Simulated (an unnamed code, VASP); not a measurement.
# TiPd (Pd-Ti stack, (100) layers): VASP beside the unnamed code

Wanted: the spread between two codes on one cell, functional and k mesh. Of the first pair: The structure shown is the start of the unnamed-code relaxation below; VASP solves that cell, so the two are compared at the walk's first step.

Method: plane waves, with VASP 6.6.1 beside it; LDA, in the unnamed code.

## (1) Starting point

The cell holds 2 atoms: 1 Pd and 1 Ti. Its edges and angles: a = 2.923 Å, b = 2.923 Å, c = 27.933 Å, α = 90.0°, β = 90.0°, γ = 90.0°. It derives from TiPd. Vacuum lies along c. The height across the vacuum is the one that the program set for its solve, not the one typed.

## (2) the unnamed code: relaxation, LDA

The unnamed code runs on its PAW soft_1 files.

The two programs are compared at the cell with which this relaxation starts, whose forces are those of its first step.

input.yaml

```yaml
crystal:
  lattice:
    - [2.92265, 0.0, 0.0]
    - [0.0, 2.92265, 0.0]
    - [0.0, 0.0, 13.06663]
  atoms:
    - { symbol: Pd, position: [0.0, 0.0, 0.4209196] }
    - { symbol: Ti, position: [0.5, 0.5, 0.5790804] }
  periodic: [true, true, false]
kpoints:
  mp_grid: { grid: [6, 6, 1] }
hamiltonian:
  xc: lda
  pseudopotentials: { kind: paw, paw: { folder: soft_1 }, xc_functional: pbe }
scf:
  occupations: { method: gaussian, width: 0.1 }
output:
  forces: true
  stress: true
  eigenvalues: true
relax:
  adjacent_minimum: "off"
  f_tol: 0.05
  max_steps: 80
  cell: { stress_2d_tol: 0.02 }
```

Run with:

```bash
> dft run input.yaml --threads 4 --pin off --max-ram 12288MiB --backend cpu --events-out ev --progress --plain --runs-dir out
```

Numbers of over 12 decimals in the logs are rounded to 6 here.

What it wrote:

```text
Warning: crystal.periodic: the lattice vector that does not repeat stood 0.000° off the slab's normal, 13.067 Å along it as the deck builds it. The run solves the slab on a vector along the normal, 27.933 Å long, with every atom where it was (on the deck's vector they left 11.00 Å outside them, and the widest stretch free of ions among them is 2.07 Å). A fractional position that the run reports is one of the run's ce [...]
The last accepted step is kept in <dir> (removed where the run ends without a failure and the disk answers)
crystal.periodic: the lattice vector that does not repeat stood 0.000° off the slab's normal, 13.067 Å along it as the deck builds it. The run solves the slab on a vector along the normal, 27.933 Å long, with every atom where it was (on the deck's vector they left 11.00 Å outside them, and the widest stretch free of ions among them is 2.07 Å). A fractional position that the run reports is one of the run's cell, which [...]
Engine: dft, aarch64-unknown-linux-gnu
Pseudopotentials: kind: paw
Pseudopotential: Pd, paw, valence charge 18, recommended cutoff 420 eV (normal), soft_1/Pd.paw
Pseudopotential: Ti, paw, valence charge 12, recommended cutoff 420 eV (normal), soft_1/Ti.paw
Functional definition: SPW92
  exchange = slater_x
  correlation = pw_c
Crystal: 2 atoms, lattice volume = 238.603 Å³
Basis set: ecut = 420 eV, 4593 PW (Γ)
Bands: 19, of which v1, the nominal top of the filled ones, is band 15 counted from 1 (14 counted from 0)
Symmetry: 8 space group operations
Space group: P4mm (ITA 99), of the structure as read, at distance tolerance 6.2e-5 Å
k-points: 10 of 36
Non-local potential: Pd, projectors of the file, l = 0: 2, l = 1: 2, l = 2: 2, l = 3: 1
Non-local potential: Ti, projectors of the file, l = 0: 3, l = 1: 2, l = 2: 3, l = 3: 1
PAW form: soft (Blöchl's): semilocal exchange-correlation on the pseudo side does not see the compensation charge
PAW frozen core: Pd, regenerated for the run's functional, and the local potential with it (the file was generated under x = pbe(κ = 0.804, μ = 0.219515), c = pbe(β = 0.066725))
PAW frozen core: Ti, regenerated for the run's functional, and the local potential with it (the file was generated under x = pbe(κ = 0.804, μ = 0.219515), c = pbe(β = 0.066725))
PAW one-centre angular grid: Pd, 590 points (default); XC on 64 Gauss nodes
PAW one-centre angular grid: Ti, 590 points (default); XC on 64 Gauss nodes
Initial density: superposition of atomic densities (neutral atoms: chi_scale 0, normalization atom)
Initial wavefunctions: pseudopotential atomic-orbital guess
Functional: x = slater, c = lda
SCF iter   1: F=—  HF=-9300.126636 eV  |F-HF|=—  |Δ(HF+E_count)|=         —  Δρ=1.81e-1  dr2=3.43e2  ethr=3.10e-3  ⟨swp⟩=11.5  Hψ=1395  notcnv=0
preconditioner: auto → LDOS  [metal: Δε(μ)=0.042 eV  Ē_g=2.639 eV  σ=0.100 eV  W_gap=0.23  n_scr=16 (ndim 8)  ℏωp=9.0 eV  f_vac=0.764  D(μ)=3.15/eV (n_scr^D=12)  β→1.0]
[...]
Crystal: 2 atoms, lattice volume = 193.825 Å³
Basis set: ecut = 420 eV, 3817 PW (Γ)
iter 1 solved again at ethr=8.70e-5 eV; its pass at ethr=3.10e-3 eV (dr2=2.61e-2 eV) is discarded
SCF iter   1: F=—  HF=-9293.814344 eV  |F-HF|=—  |Δ(HF+E_count)|=         —  Δρ=1.37e-3  dr2=2.54e-2  ethr=8.70e-5  ⟨swp⟩=2.4  Hψ=1307  notcnv=0
preconditioner: auto → LDOS  [metal: Δε(μ)=0.028 eV  Ē_g=4.417 eV  σ=0.100 eV  W_gap=0.16  n_scr=16 (ndim 8)  ℏωp=10.0 eV  f_vac=0.775  D(μ)=3.09/eV (n_scr^D=14)  β→1.0]
SCF iter   2: F=—  HF=-9293.814812 eV  |F-HF|=—  |Δ(HF+E_count)|=   4.68e-4  Δρ=1.06e-3  dr2=1.65e-2  ethr=8.46e-5  ⟨swp⟩=2.0  Hψ=267  notcnv=0
SCF iter   3: F=—  HF=-9293.812976 eV  |F-HF|=—  |Δ(HF+E_count)|=   1.84e-3  Δρ=5.23e-4  dr2=1.99e-3  ethr=5.49e-5  ⟨swp⟩=2.1  Hψ=236  notcnv=0
SCF iter   4: F=—  HF=-9293.813111 eV  |F-HF|=—  |Δ(HF+E_count)|=   1.35e-4  Δρ=4.28e-4  dr2=7.50e-4  ethr=6.63e-6  ⟨swp⟩=2.5  Hψ=323  notcnv=0
SCF iter   5: F=—  HF=-9293.812998 eV  |F-HF|=—  |Δ(HF+E_count)|=   1.13e-4  Δρ=1.46e-4  dr2=1.03e-4  ethr=2.50e-6  ⟨swp⟩=2.7  Hψ=300  notcnv=0
SCF iter   6: F=—  HF=-9293.812981 eV  |F-HF|=—  |Δ(HF+E_count)|=   1.65e-5  Δρ=9.62e-5  dr2=2.99e-5  ethr=3.44e-7  ⟨swp⟩=3.7  Hψ=398  notcnv=0
SCF iter   7: F=—  HF=-9293.812980 eV  |F-HF|=—  |Δ(HF+E_count)|=   9.86e-7  Δρ=3.93e-5  dr2=7.02e-6  ethr=9.97e-8  ⟨swp⟩=2.9  Hψ=300  notcnv=0
SCF iter   8: F=-9293.812980 eV  HF=-9293.812980 eV  |F-HF|=1.70e-7  |Δ(HF+E_count)|=   5.76e-8  Δρ=7.53e-6  dr2=1.24e-7  ethr=6.67e-10  ⟨swp⟩=9.1  Hψ=1358  notcnv=0
SCF 6 converged in 8 iterations: F = -9293.812980 eV  dr2 = 1.24e-7
relax step   6: F+E_penalty+E_count = -9293.81298048 eV  Δ(F+E_penalty+E_count) = -3.534e-3 eV  max|allowed force component| = 1.149e-2 eV/Å  Δτ_max = 0.0092 Å  P = -0.062 N/m  Ω = 193.825 Å³  energy of the carried Pulay correction = +9.012e-4 eV  fix = [c, alpha, beta]  reactions: c -0.000 N/m  (8 SCF iters, dr2 threshold 2.00e-7 eV, accepted)
[...]
relax step   7: F+E_penalty+E_count = -9293.81301661 eV  Δ(F+E_penalty+E_count) = -3.613e-5 eV  max|allowed force component| = 3.141e-4 eV/Å  Δτ_max = 0.0013 Å  P = +0.002 N/m  Ω = 193.593 Å³  energy of the carried Pulay correction = +9.064e-4 eV  fix = [c, alpha, beta]  reactions: c +0.000 N/m  (7 SCF iters, dr2 threshold 6.69e-9 eV, accepted)
[...]
relax step   8: F+E_penalty+E_count = -9293.81157571 eV  Δ(F+E_penalty+E_count) = +1.441e-3 eV  max|allowed force component| = 1.209e-3 eV/Å  Δτ_max = 0.0000 Å  P = +0.009 N/m  Ω = 193.593 Å³  fix = [c, alpha, beta]  reactions: c +0.000 N/m  stress off target by 8.54e-3 N/m on what of the cell is left free  SCF on the basis re-selected at this cell (its energy is not comparable with the rows above)  (9 SCF iters)
basis re-selected at this cell: Δ(F+E_penalty+E_count) = +1.441e-3 eV, ΔP = +0.007 N/m vs the last step (what re-selecting the basis moved, of the pressure what is left beyond the Pulay correction that the steps carried, after the strain that the cell walked since its last selection, with what the two solves' SCF thresholds leave and, on support functions, any second-order correction that the steps lacked; it is no measure of the basis error at this ecutwfc). The dense FFT grid was sized anew with the basis: this SCF ran on 18×18×192 points, the steps before it on 20×20×192, so part of this shift can come from that change (see relax.cell in the input reference). [rest of the remark cut]
SCF converged after 9 iterations
Free energy (F): -9293.811576 eV
Harris-Foulkes:  -9293.811576 eV  (|F-HF|=2.91e-11)
Internal energy: -9293.795340 eV  (E = F + TS)
E sigma→0 (E₀):  -9293.803458 eV
Entropy (-TS):   -0.016236 eV (-8.118 meV/atom)
Fermi energy:    -4.766868 eV
--- Per-component energies (eV) ---
  E_band       = -958.169194
  E_kinetic    = 734.083119
  E_local      = -71238.646655  (includes V_loc(G=0)·N_el)
  E_nonlocal   = 441.295972
  E_hartree    = 35015.541372
  E_xc         = -252.891584
  E_vxc        = -319.994126  (∫ρ·V_xc dr)
  E_paw        = -4678.027243  (= ΣΔE_a)
  E_vpaw       = -605.990464  (= ΣTr[D̂ρ^β])
  E_aug_tail   = 0.000107  (compensation charges beyond the density's cutoff)
  E_ewald      = 30683.842887
  E_core_change = 1.006685  (= ΣΔE_core)
  E_smearing   = -0.016236  (= −TS)
  E_closure    = 0.000000  (closes the sum)
  Σ components = -9293.811576   (vs F -9293.811576, Δ=0.00e0)
--- Forces (eV/Å), atoms counted from 1 ---
  atom   1  Pd     0.00000000     0.00000000    -0.00111136
  atom   2  Ti    -0.00000000     0.00000000     0.00130634
  max |Σ_I F_I| component: 1.95e-4 eV/Å
--- 2D stress c σ (N/m, compression-positive) ---
        0.008537       0.000000      -0.000000
        0.000000       0.008537       0.000000
       -0.000000       0.000000       0.000000
  P = ½ c Tr σ = 0.0085 N/m
--- Band table (eV; the first three rows and the last of 10) ---
  k-point 0: bands = [... 11 lower, -6.5766, -6.5766, -6.1466, -5.8304, -5.4944, -4.7466, -3.0251, -1.9809]
  k-point 1: bands = [... 11 lower, -7.4254, -6.5261, -5.9354, -5.6663, -5.3528, -4.4976, -3.3872, -1.9022]
  k-point 2: bands = [... 11 lower, -6.8365, -6.7399, -6.3963, -5.4762, -4.8792, -3.4447, -2.6197, -2.2634]
  k-point 9: bands = [... 11 lower, -8.3529, -5.0581, -4.3419, -4.0624, -4.0624, -2.2013, 0.1269, 1.1195]
--- Relaxed structure (7 steps of the walk, 7 accepted, 1 SCFs on fresh bases) ---
  F+E_penalty+E_count = -9293.81157571 eV   max|allowed force component| = 1.209e-3 eV/Å   (the final SCF, on the basis selected at the relaxed cell)
  cell:  # Å, volume = 193.5928 Å³
    - [2.632594, 0, 0]
    - [0, 2.632594, 0.0]
    - [0, 0.0, 27.933257]
  atoms:
    - { symbol: Pd, position: [0, 0, 0.200241] }
    - { symbol: Ti, position: [0.500000, 0.500000, 0.267540] }
```

Run time: 12 s. Hardware: 4 threads of Arm Neoverse V1, shared host; peak memory 0.47 GiB.

The column dr2 measures how far the density is from self-consistency, as an energy; F and HF (Harris–Foulkes) agree once it is small.

## (3) VASP: single point, LDA, start cell, pair 1

The same cell, functional (in two slightly different forms), mesh and smearing now go to VASP, with its own data sets.

Lines of VASP's logs that name or quote its potential files are left out.

INCAR

```
SYSTEM = TiPd
PREC = Accurate
ENCUT = 400
EDIFF = 1E-06
NELM = 120
ISMEAR = 0
SIGMA = 0.1
LREAL = .FALSE.
ALGO = Normal
GGA = CA
NBANDS = 17
LASPH = .TRUE.
LORBIT = 11
LWAVE = .FALSE.
LCHARG = .FALSE.
ISIF = 2
LDIPOL = .TRUE.
IDIPOL = 3
DIPOL = 0.5 0.5 0.234
LVHAR = .TRUE.
GGA_COMPAT = .FALSE.
NELMDL = -8
KPAR = 2
```

POSCAR

```
TiPd
1.0
    2.9226500000      0.0000000000      0.0000000000
    0.0000000000      2.9226500000      0.0000000000
    0.0000000000      0.0000000000     27.9332570000
Pd Ti
1 1
Direct
    0.0000000000      0.0000000000      0.1968979486
    0.5000000000      0.5000000000      0.2708824467
```

KPOINTS

```
Automatic mesh
0
Gamma
6 6 1
0 0 0
```

PAW data sets: Pd and Ti_sv (LDA family, release 64).

Run with:

```bash
> mpirun -np 2 vasp_std
```

What it wrote:

```text
[banner, memory and clock lines left out]
running    2 mpi-ranks, on    1 nodes
 distrk:  each k-point on    1 cores,    2 groups
 distr:  one band on    1 cores,    1 groups

 POSCAR found type information on POSCAR PdTi
 POSCAR found :  2 types and       2 ions
 LDA part: xc-table for (Slater(with rela. corr.)+CA(PZ))
 , standard interpolation
 POSCAR, INCAR and KPOINTS ok, starting setup
 FFT: planning ... GRIDC
 FFT: planning ... GRID_SOFT
 FFT: planning ... GRID
 WAVECAR not read
 entering main loop
       N       E                     dE             d eps       ncg     rms          rms(c)
DAV:   1     0.117762824511E+03    0.11776E+03   -0.93093E+03   420   0.829E+02
DAV:   2    -0.166377386856E+01   -0.11943E+03   -0.11646E+03   480   0.222E+02
DAV:   3    -0.146612900417E+02   -0.12998E+02   -0.12864E+02   627   0.642E+01
DAV:   4    -0.152414565296E+02   -0.58017E+00   -0.57956E+00   412   0.126E+01
DAV:   5    -0.152697666136E+02   -0.28310E-01   -0.28307E-01   525   0.244E+00
DAV:   6    -0.152699713712E+02   -0.20476E-03   -0.20475E-03   437   0.240E-01
DAV:   7    -0.152699781716E+02   -0.68004E-05   -0.68003E-05   531   0.375E-02
DAV:   8    -0.152699782260E+02   -0.54427E-07   -0.54552E-07   387   0.368E-03    0.860E+00
DAV:   9    -0.218982404649E+02   -0.66283E+01   -0.90472E+01   528   0.393E+01    0.369E+01
DAV:  10    -0.135593779070E+02    0.83389E+01   -0.12753E+02   486   0.454E+01    0.508E+00
DAV:  11    -0.131333246922E+02    0.42605E+00   -0.17366E+00   362   0.742E+00    0.271E+00
DAV:  12    -0.129987768435E+02    0.13455E+00   -0.23435E-01   484   0.303E+00    0.157E+00
DAV:  13    -0.129326425341E+02    0.66134E-01   -0.23055E-01   457   0.251E+00    0.629E-01
DAV:  14    -0.129325442037E+02    0.98330E-04   -0.45852E-02   477   0.125E+00    0.631E-01
[...]
DAV:  22    -0.129273795506E+02   -0.89030E-04   -0.27121E-05   387   0.305E-02    0.389E-03
DAV:  23    -0.129274310071E+02   -0.51457E-04   -0.47021E-06   332   0.828E-03    0.553E-03
DAV:  24    -0.129274536649E+02   -0.22658E-04   -0.10841E-06   285   0.559E-03    0.409E-03
DAV:  25    -0.129274723367E+02   -0.18672E-04   -0.40840E-06   316   0.116E-02    0.373E-03
DAV:  26    -0.129274763525E+02   -0.40158E-05   -0.56012E-07   278   0.488E-03    0.129E-03
DAV:  27    -0.129274778350E+02   -0.14826E-05   -0.10386E-07   194   0.194E-03    0.614E-04
DAV:  28    -0.129274819836E+02   -0.41485E-05   -0.24953E-07   242   0.143E-03    0.262E-04
DAV:  29    -0.129274825141E+02   -0.53050E-06   -0.22118E-08   210   0.532E-04
   1 F= -.12927483E+02 E0= -.12914182E+02  d E =-.266003E-01
```

Parts of OUTCAR (step 3):

```text
ion  position               nearest neighbor table
   1  0.000  0.000  0.197-   2 2.92   2 2.92   2 2.92   2 2.92
   2  0.500  0.500  0.271-   1 2.92   1 2.92   1 2.92   1 2.92

  LATTYP: Found a simple tetragonal cell.
 ALAT       =     2.9226500000
 C/A-ratio  =     9.5575101363

 Subroutine GETGRP returns: Found  8 space group operations
 (whereof  8 operations were pure point group operations)

The static configuration has the point symmetry C_4v.

 Found     10 irreducible k-points:

   k-points           NKPTS =     10   k-points in BZ     NKDIM =     10   number of bands    NBANDS=     17

   dimension x,y,z NGX =    20 NGY =   20 NGZ =  192
   dimension x,y,z NGXF=    40 NGYF=   40 NGZF=  384

   ENCUT  =  400.0 eV  29.40 Ry    5.42 a.u.   4.77  4.77 45.55*2*pi/ulx,y,z

   NELECT =      22.0000    total number of electrons

 k-points in reciprocal lattice and weights: Automatic mesh
   0.00000000  0.00000000  0.00000000       0.028
   0.16666667  0.00000000  0.00000000       0.111
   0.33333333  0.00000000  0.00000000       0.111
   0.50000000  0.00000000  0.00000000       0.056
   0.16666667  0.16666667  0.00000000       0.111
   0.33333333  0.16666667  0.00000000       0.222
   0.50000000  0.16666667  0.00000000       0.111
   0.33333333  0.33333333  0.00000000       0.111
   0.50000000  0.33333333  0.00000000       0.111
   0.50000000  0.50000000  0.00000000       0.028

 dipolmoment           0.000000      0.000000     -0.032406 electrons x Angstroem

 average (electrostatic) potential at core
       1 -82.9139       2 -84.1069

 E-fermi :  -2.8071

 k-point     1 :       0.0000    0.0000    0.0000
  band No.  band energies     occupation
    ...
      8      -4.1691      2.00000
      9      -4.1691      2.00000
     10      -3.7864      2.00000
     11      -3.4920      2.00000
     12      -3.4643      2.00000
     13      -2.6888      0.09424
     14      -0.9785      0.00000
     15      -0.9785      0.00000
     16      -0.9703      0.00000
     17      -0.2897      0.00000

 k-point     2 :       0.1667    0.0000    0.0000
  band No.  band energies     occupation
    ...
      8      -4.6459      2.00000
      9      -4.1375      2.00000
     10      -3.7455      2.00000
     11      -3.5492      2.00000
     12      -3.1715      2.00000
     13      -2.5271      0.00008
     14      -1.5805      0.00000
     15      -0.9307      0.00000
     16      -0.5719      0.00000
     17       0.1952      0.00000

 k-point     3 :       0.3333    0.0000    0.0000
  band No.  band energies     occupation
    ...
      8      -4.2729      2.00000
      9      -4.2247      2.00000
     10      -4.0544      2.00000
     11      -3.3545      2.00000
     12      -2.8559      1.50971
     13      -1.9242      0.00000
     14      -1.0797      0.00000
     15      -1.0762      0.00000
     16      -0.8463      0.00000
     17       1.6658      0.00000

  Total       -6.5359983     -6.5359983     -4.1723720      0.0000000      0.0000000      0.0000000
  in kB      -43.8881541    -43.8881541    -28.0167919      0.0000000      0.0000000      0.0000000
  external PRESSURE =     -38.5977000 kB  Pullay stress =       0.0000000 kB

  energy-cutoff  :      400.00
  volume of cell :      238.60
      direct lattice vectors                 reciprocal lattice vectors
     2.922650000  0.000000000  0.000000000     0.342155236  0.000000000  0.000000000
     0.000000000  2.922650000  0.000000000     0.000000000  0.342155236  0.000000000
     0.000000000  0.000000000 27.933257000     0.000000000  0.000000000  0.035799621

 POSITION                                       TOTAL-FORCE (eV/Angst)
 -----------------------------------------------------------------------------------
      0.00000      0.00000      5.50000         0.000000     -0.000000      1.961575
      1.46132      1.46132      7.56663         0.000000      0.000000     -1.961575
 -----------------------------------------------------------------------------------
    total drift:                                0.000000      0.000000     -0.000285

  FREE ENERGIE OF THE ION-ELECTRON SYSTEM (eV)
  ---------------------------------------------------
  free  energy   TOTEN  =       -12.9274825141 eV

  energy  without entropy=      -12.9008822487  energy(sigma->0) =      -12.91418238

 vacuum level on the upper side and lower side of the slab         1.547         2.233

 total charge
# of ion       s       p       d       tot
------------------------------------------
    1        0.479   0.228   8.480   9.186
    2        2.205   6.043   1.822  10.070
--------------------------------------------------
tot          2.684   6.271  10.301  19.257

[... 3 further parts left out ...]
```

The run ends at a pressure of -3.86 GPa, with forces up to 2.0 eV/Å.

## (4) Side by side

Known differences besides the potentials themselves: the two LDA forms differ slightly; the unnamed code cuts the interaction across the vacuum, VASP repeats the sheet with a dipole correction (LDIPOL); the data sets hold 30 valence electrons in the unnamed code (on its PAW soft_1 files) and 22 in VASP; the cutoff is 420 eV in the unnamed code and 400 eV in VASP; VASP's log shows a relativistic correction to its local exchange, the unnamed code's none. Total energies have different zeros and are not compared.

Forces (eV/Å; atoms numbered as in POSCAR):

| atom | unnamed code x, y, z | VASP x, y, z |
| --- | --- | --- |
| Pd1 | 0.000, 0.000, 1.978 | 0.000, 0.000, 1.962 |
| Ti2 | 0.000, 0.000, -1.978 | 0.000, 0.000, -1.962 |

The forces differ by 9.6 meV/Å r.m.s., which is 0.8 % of the r.m.s. force of 1.133 eV/Å (both taken over all components). Where the cell holds vacuum, a pressure given here is an average over it and none of the material.

## (5) the unnamed code: relaxation, LDA

This run makes the geometry at which the two programs are then compared.

The structure compared here is the end of the unnamed-code relaxation.

This is the run of step 2 again, met here at its other cell.

(Part 1 of 2 ends here.)

[Lines on the potential files, build, host, timing and source positions are cut from VASP's logs without a mark.]

[Logs are printed without paths, hosts, clocks, repeated set-up lines and the standing remarks that a program may print on its own settings, such as how far it seeks lower states.]

[Hosts, paths, dates, database ids (printed as entryN), source tags and the programs' standing remarks are cut or masked in the printed files.]
